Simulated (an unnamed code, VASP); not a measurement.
# TiSeS: VASP beside the unnamed code, part 2 of 2

Aim: how closely do two programs agree when they are given the same cell, functional and k mesh? Of the first pair: The structure shown is the start of the unnamed-code relaxation below; VASP solves that cell, so the two are compared at the walk's first step.

VASP 6.6.1 and the unnamed code.

So far. Step 6 (VASP: single point, PBEsol, relaxed cell, pair 2): The run ends at a pressure of -0.01 GPa, with forces up to 0.031 eV/Å.

## Step 8: Other set-ups

Further runs change the set-up of one program: the unnamed code's method, potentials or start, or VASP's data sets, cutoff or form of LDA. The table gives that difference for each run.

```
                                                              run  r.m.s. force difference (meV/Å)
                                                         as above                               14
VASP with the data sets Ti, S and Se_sv_GW and a cutoff of 620 eV                               30
```

## Step 9: VASP: zone-centre phonons, PBEsol

Second derivatives magnify differences that forces hide, and they need a tight electronic threshold.

The input, INCAR:

```
SYSTEM = TiSeS
PREC = Accurate
ENCUT = 500
EDIFF = 1E-08
NELM = 120
ISMEAR = 1
SIGMA = 0.2
LREAL = .FALSE.
ALGO = Normal
GGA = PS
NBANDS = 18
LASPH = .TRUE.
LORBIT = 11
LWAVE = .FALSE.
LCHARG = .FALSE.
ISIF = 2
LDIPOL = .TRUE.
IDIPOL = 3
DIPOL = 0.5 0.5 0.332
LVHAR = .TRUE.
IBRION = 8
GGA_COMPAT = .FALSE.
NELMDL = -8
KPAR = 2
```

The input, POSCAR:

```
TiSeS
1.0
    3.3076470199      0.0000000000      0.0000000000
   -1.6538235100      2.8645063459      0.0000000000
    0.0000000000      0.0000000000     30.0000000000
Ti S Se
1 1 1
Direct
    0.0000000000      0.0000000000      0.3352241253
    0.3333333333      0.6666666667      0.3817394008
    0.6666666667      0.3333333333      0.2797031406
```

The input, KPOINTS:

```
Automatic mesh
0
Gamma
15 15 1
0 0 0
```

Potentials, in the order of the species: Ti_sv, S and Se (PBE family, release 64).

Launch:

```
$ mpirun -np 2 vasp_std
```

Numbers of over 12 decimals in the logs are rounded to 6 here.

The log of the run:

```text
[... set-up lines as in an earlier step ...]
 entering main loop
       N       E                     dE             d eps       ncg     rms          rms(c)
DAV:   1     0.169862033155E+03    0.16986E+03   -0.10640E+04  1204   0.986E+02
DAV:   2     0.175652007836E+01   -0.16811E+03   -0.16369E+03  1300   0.239E+02
DAV:   3    -0.220665229289E+02   -0.23823E+02   -0.23662E+02  1718   0.848E+01
DAV:   4    -0.230815068026E+02   -0.10150E+01   -0.10125E+01  1308   0.171E+01
[...]
DAV:  31    -0.201989669264E+02   -0.54158E-07    0.20346E-11   784   0.119E-04    0.403E-05
DAV:  32    -0.201989669464E+02   -0.19987E-07    0.22333E-10   686   0.808E-05    0.189E-05
DAV:  33    -0.201989669529E+02   -0.65284E-08    0.28357E-10   672   0.379E-05
   1 F= -.20198967E+02 E0= -.20199551E+02  d E =0.175124E-02
 Linear response reoptimize wavefunctions to high precision
DAV:   1    -0.201989669545E+02   -0.15498E-08    0.31891E-10   762   0.215E-05
DAV:   2    -0.201989669546E+02   -0.10732E-09    0.32659E-10   642   0.851E-06
[...]
RMM:  10    -0.717837927481E-01   -0.27806E-06    0.38483E-07 10818   0.108E-03    0.110E-04
RMM:  11    -0.717841478298E-01   -0.35508E-06    0.28737E-07 10906   0.581E-04    0.307E-05
RMM:  12    -0.717841406843E-01    0.71456E-08    0.75528E-08 11061   0.308E-04    0.193E-05
 first order change of Fermi-energy   0.33306E-03
 force on displaced ion       3 direction 1 :  -3.100   0.000  -0.002
 Linear response progress:
  Degree of freedom:   6/  6
       N       E                     dE             d eps       ncg     rms          rms(c)
RMM:   1    -0.163058197285E+00   -0.16306E+00   -0.16932E-01  2022   0.280E+00
RMM:   2    -0.126523243571E+00    0.36535E-01   -0.25756E-02  1968   0.693E-01    0.257E-01
RMM:   3    -0.122882014225E+00    0.36412E-02   -0.16027E-02  1943   0.506E-01    0.218E-01
RMM:   4    -0.120401687449E+00    0.24803E-02   -0.21911E-03  1825   0.324E-01    0.111E-01
[...]
RMM:  20    -0.120934527444E+00    0.39096E-06   -0.14354E-07  2317   0.736E-05    0.462E-06
RMM:  21    -0.120934381799E+00    0.14564E-06   -0.10854E-07  2382   0.492E-05    0.479E-06
RMM:  22    -0.120934377611E+00    0.41882E-08   -0.53146E-08  2466   0.293E-05    0.323E-06
 first order change of Fermi-energy  -0.84003E+00
 force on displaced ion       3 direction 3 :  -0.000   0.000  -4.420
 Linear response finished
```

From OUTCAR (step 9):

```text
  Total        1.6579007      1.6579007      0.0524579     -0.0000000      0.0000000      0.0000000
  in kB        9.3449911      9.3449911      0.2956863     -0.0000000      0.0000000      0.0000000
  external PRESSURE =       6.3285562 kB  Pullay stress =       0.0000000 kB

 POSITION                                       TOTAL-FORCE (eV/Angst)
 -----------------------------------------------------------------------------------
      0.00000      0.00000     10.05672        -0.000000     -0.000000      0.009765
     -0.00000      1.90967     11.45218        -0.000000      0.000000      0.018225
      1.65382      0.95484      8.39109         0.000000      0.000000     -0.027990
 -----------------------------------------------------------------------------------
    total drift:                                0.000000      0.000000     -0.000102

[... 2 further parts left out ...]
```

Energies printed during the response cycles are not total energies of the cell.

## Step 10: unnamed code: zone-centre phonons, PBEsol

The same cell, functional, mesh and smearing now go to the unnamed code, which takes its cutoff from its data sets.

The cell is taken from a series of runs on this material, whose earlier steps may have relaxed, scaled, displaced or heated it; both programs get it as it stands.

The input, input.yaml:

```yaml
crystal:
  lattice:
    - [3.3076470199, 0.0, 0.0]
    - [-1.65382351, 2.8645063459, 0.0]
    - [0.0, 0.0, 30.0]
  atoms:
    - { symbol: Ti, position: [0.0, 0.0, 0.3352241253] }
    - { symbol: S, position: [0.3333333333, 0.6666666667, 0.3817394008] }
    - { symbol: Se, position: [0.6666666667, 0.3333333333, 0.2797031406] }
  periodic: [true, true, false]
kpoints:
  mp_grid: { grid: [15, 15, 1] }
hamiltonian:
  xc: pbesol
  pseudopotentials: { kind: paw, paw: { folder: soft_1 }, xc_functional: pbe }
scf:
  occupations: { method: methfessel_paxton, width: 0.2 }
output:
  eigenvalues: true
phonons:
  method: dfpt
```

Launch:

```
$ dft run input.yaml --threads 8 --pin off --max-ram 16384MiB --backend cpu --events-out ev --progress --plain --runs-dir out
```

The log of the run:

```text
[...]
Crystal: 3 atoms, lattice volume = 284.243 Å³
Basis set: ecut = 420 eV, 5633 PW (Γ), exchange–correlation on 48×48×432 points (8 copies of the dense FFT grid, shifted against one another)
Bands: 21, of which v1, the nominal top of the filled ones, is band 17 counted from 1 (16 counted from 0)
Symmetry: 6 space group operations
k-points: 64 of 225 (irreducible under 2 space group operations, time reversal used)
[...]
ASR residual: 7.735e-5 → 0.000e0 eV/Å²; symmetrization residual: 1.880e-5 eV/Å²
  ASR residual per site (eV/Å²): 7.74e-5 1.04e-5 2.87e-5
  Γ frequencies (cm⁻¹): 0.00 0.00 0.00 142.72 142.72 251.50 251.50 251.95 397.16
  non-analytic LO–TO correction: not included (Born effective charges unavailable; polar crystals: no LO–TO splitting at Γ)
[key lines of the parts left out:]
SCF converged after 13 iterations
Free energy (F): -8786.655089 eV
Fermi energy:    -5.359365 eV
```

Wall time 34 s (8 threads of Intel Xeon Platinum 8581C at 2.10GHz (Emerald Rapids), shared host); peak memory 1.8 GiB.

## Step 11: Side by side

What differs besides the data sets and the points named for the pairs above, as far as they apply: the data sets hold 34 valence electrons in the unnamed code (on its PAW soft_1 files) and 24 in VASP; the cutoff is 420 eV in the unnamed code and 500 eV in VASP. Total energies have different zeros and are not compared.

Compared:

```
                              quantity  unnamed   VASP  difference
frequency 1 of the sorted lists (cm⁻¹)     0.0  -172.3      +172.3
```

That frequency is where the two lists differ most. Here are all the zone-centre modes by rising frequency (cm⁻¹; imaginary ones negative). Three are rigid translations and should lie at zero:

```
program                                                         modes
 unnamed      0.0, 0.0, 0.0, 142.7, 142.7, 251.5, 251.5, 251.9, 397.2
   VASP  -172.3, -0.4, -0.4, 143.7, 143.7, 251.9, 251.9, 262.0, 493.0
```

Not compared: the zone-centre modes one by one (VASP has an acoustic mode far from zero). Where the cell holds vacuum, a pressure given here is an average over it and none of the material.

## Step 12: Summary of results

```yaml
r_m_s_force_difference_single_point_pbesol_start_cell_pair_1: 1.9 % of the r.m.s. force
r_m_s_force_difference_single_point_pbesol_relaxed_cell_pair_2: 14 meV/Å
difference_in_frequency_1_of_the_sorted_lists_zone_centre_phonons_pbesol: 172 cm⁻¹
```

**Reading.** The r.m.s. force difference is 14 meV/Å (single point, PBEsol, relaxed cell, pair 2), beyond the 12 meV/Å picked in this series as the mark of a large difference. The data sets hold unlike numbers of valence electrons (34 in the unnamed code and 24 in VASP), so part of the differences may come from the potentials. Single point, PBEsol, relaxed cell, pair 2, VASP with the data sets Ti, S and Se_sv_GW and a cutoff of 620 eV: r.m.s. force difference goes from 14 to 30 meV/Å. What causes the difference of the zone-centre phonons, PBEsol pair stays open here. 3 further pairs of this series are not shown here. Such differences can come from data sets, numerical settings and the points named under the comparisons, not from the functional's error against experiment.

## Correction: the dipole correction in a response run

The input of VASP's phonon run in step 9 combines linear response (IBRION = 8) with the dipole correction (LDIPOL). VASP doesn't warn of that, but in this version the combination can spoil the modes that move atoms along the normal. The modes show it: a free slab can be moved in any direction at no cost, so three of them must be zero, yet only two lie within 10 cm⁻¹ of zero.

The rerun leaves the dipole correction out. Changes to INCAR:

```diff
-LDIPOL = .TRUE.
-IDIPOL = 3
-DIPOL = 0.5 0.5 0.332
-LVHAR = .TRUE.
```

VASP rounds the bands to 24 for these ranks. Before and after:

| run | LDIPOL |
| --- | --- |
| first run | on |
| rerun | off |
| finite displacements | on |

The modes in cm⁻¹, with imaginary ones negative and each column sorted, so that a row need not be the same vibration throughout:

| no. | first run | rerun | finite displacements | unnamed code, unchanged |
| --- | --- | --- | --- | --- |
| 1 | -172.3 | -0.4 | -0.1 | 0.0 |
| 2 | -0.4 | -0.4 | -0.1 | 0.0 |
| 3 | -0.4 | 0.0 | 0.0 | 0.0 |
| 4 | 143.7 | 143.6 | 143.3 | 142.7 |
| 5 | 143.7 | 143.6 | 143.3 | 142.7 |
| 6 | 251.9 | 252.0 | 251.7 | 251.5 |
| 7 | 251.9 | 252.0 | 251.7 | 251.5 |
| 8 | 262.0 | 252.3 | 252.3 | 251.9 |
| 9 | 493.0 | 397.8 | 397.9 | 397.2 |

Finite displacements (IBRION = 6) are an independent check, and do work with the dipole correction. Row by row, the rerun and that check differ by at most 0.4 cm⁻¹. The first run was on 2 MPI ranks of Intel Xeon Platinum 8259CL at 2.50GHz (Skylake/Cascade Lake), shared host. The new runs used another build of VASP 6.6.1, on 16 MPI ranks of AMD EPYC (Zen 4) in a virtual machine, shared host.

Row by row, the first run and the rerun differ most at no. 1 (-172.3 against -0.4 cm⁻¹), no. 8 (262.0 against 252.3 cm⁻¹) and no. 9 (493.0 against 397.8 cm⁻¹). Row by row, the rerun and the unnamed code differ by at most 1.0 cm⁻¹. These values supersede the first ones. Other numbers and conclusions above still rest on the first settings, and may be off too.

[Lines on the potential files, build, host, timing and source positions are cut from VASP's logs without a mark.]

[Logs are printed without paths, hosts, clocks, repeated set-up lines and the standing remarks that a program may print on its own settings, such as how far it seeks lower states.]

[Hosts, paths, dates, database ids (printed as entryN), source tags and the programs' standing remarks are cut or masked in the printed files.]

[VASP runs that did not converge can be left out without a line of their own.]
